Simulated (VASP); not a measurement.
Here is a VASP 6.6.1 calculation.

File INCAR:

```
SYSTEM = Hf3SnS4
  PREC = Normal
  ENCUT = 520
  EDIFF = 1E-5
  ISMEAR = 0
  SIGMA = 0.15
  LREAL = Auto
  LASPH = .TRUE.
  NELM = 80
  ALGO = Fast
  ISIF = 3
  LWAVE = .FALSE.
  LCHARG = .FALSE.
  GGA = PE
  IBRION = 2
  NSW = 110
  EDIFFG = -0.03
  ISYM = 0
  KPAR = 4
```

The input KPOINTS:

```
regular mesh
0
G
  7 7 2
  0 0 0
```

Contents of POSCAR:

```
Hf3SnS4
1.0
    3.6618753300     -0.0247249500      0.0160997000
   -1.8523506100      3.1421934700      0.0128059200
    0.0791155900      0.1183422700     17.5922701700
Hf Sn S
3 1 4
Direct
    0.0098825500      0.0405499000      0.0141941500
    0.5768388100      0.3260178800      0.6215161000
    0.3487806000      0.6822528900      0.3700230900
    0.0007734100      0.9943977500      0.5018288800
    0.6221305500      0.3509174100      0.9224957400
    0.3677410500      0.7057124300      0.0858504700
    0.4169340000      0.7055075500      0.6994040000
    0.6786834200      0.4136338200      0.2811912200
```

Potentials or basis: VASP PAW PBE potentials, release 64 (Hf_pv, Sn_d, S).

Run with:

```sh
$ cat potpaw_PBE.64/Hf_pv/POTCAR potpaw_PBE.64/Sn_d/POTCAR potpaw_PBE.64/S/POTCAR > POTCAR
$ mpirun -np 4 vasp_std > vasp.out
```

(1) Estimate the relaxed cell.

(2) Predict the band gap on the k mesh.

(3) Predict the space group after relaxing (to 0.05 Å).

(4) What does it give for the relaxed volume?

## Answers

(1) a = 3.614 Å, b = 3.615 Å, c = 17.496 Å, α = 88.82°, β = 91.05°, γ = 120.05°.

(2) none (metal or under the smearing width).

(3) Cm (No. 8).

(4) 24.73 Å³/atom.

The PBE cell relaxation behind this (8 atoms in its input) took 12 min (wall time) on 4 MPI ranks of Intel Xeon Platinum 8488C (Sapphire Rapids). The host was shared, so the time is rough.

Checking the settings:

The output of the VASP run above holds a warning:

```
You have a (more or less) 'small supercell' and for smaller cells
it is recommended to use the reciprocal-space projection scheme!
The real-space optimization is not efficient for small cells and it
is also less accurate ...
Therefore, set LREAL=.FALSE. in the INCAR file.
```

LREAL = Auto evaluates the projectors on a real-space grid. That approximation is meant to save time in large cells, and LREAL = .FALSE. avoids its error.

So the calculation was run again with this line in the INCAR, and nothing else changed:

```
LREAL = .FALSE.
```

The warning no longer appears.

|  | first run | second run |
| --- | --- | --- |
| relaxed volume per atom (Å³) | 24.73 | 24.75 |
| relaxed length of the first cell vector (Å) | 3.614 | 3.614 |
| relaxed length of the second cell vector (Å) | 3.615 | 3.614 |
| relaxed length of the third cell vector (Å) | 17.496 | 17.512 |

Here the values hardly move, which could only be known by checking.

Both runs used VASP 6.6.1, the later one in a build with local bug fixes. The second took 29 min on one core of an Intel Xeon 6975P-C, on a shared host.
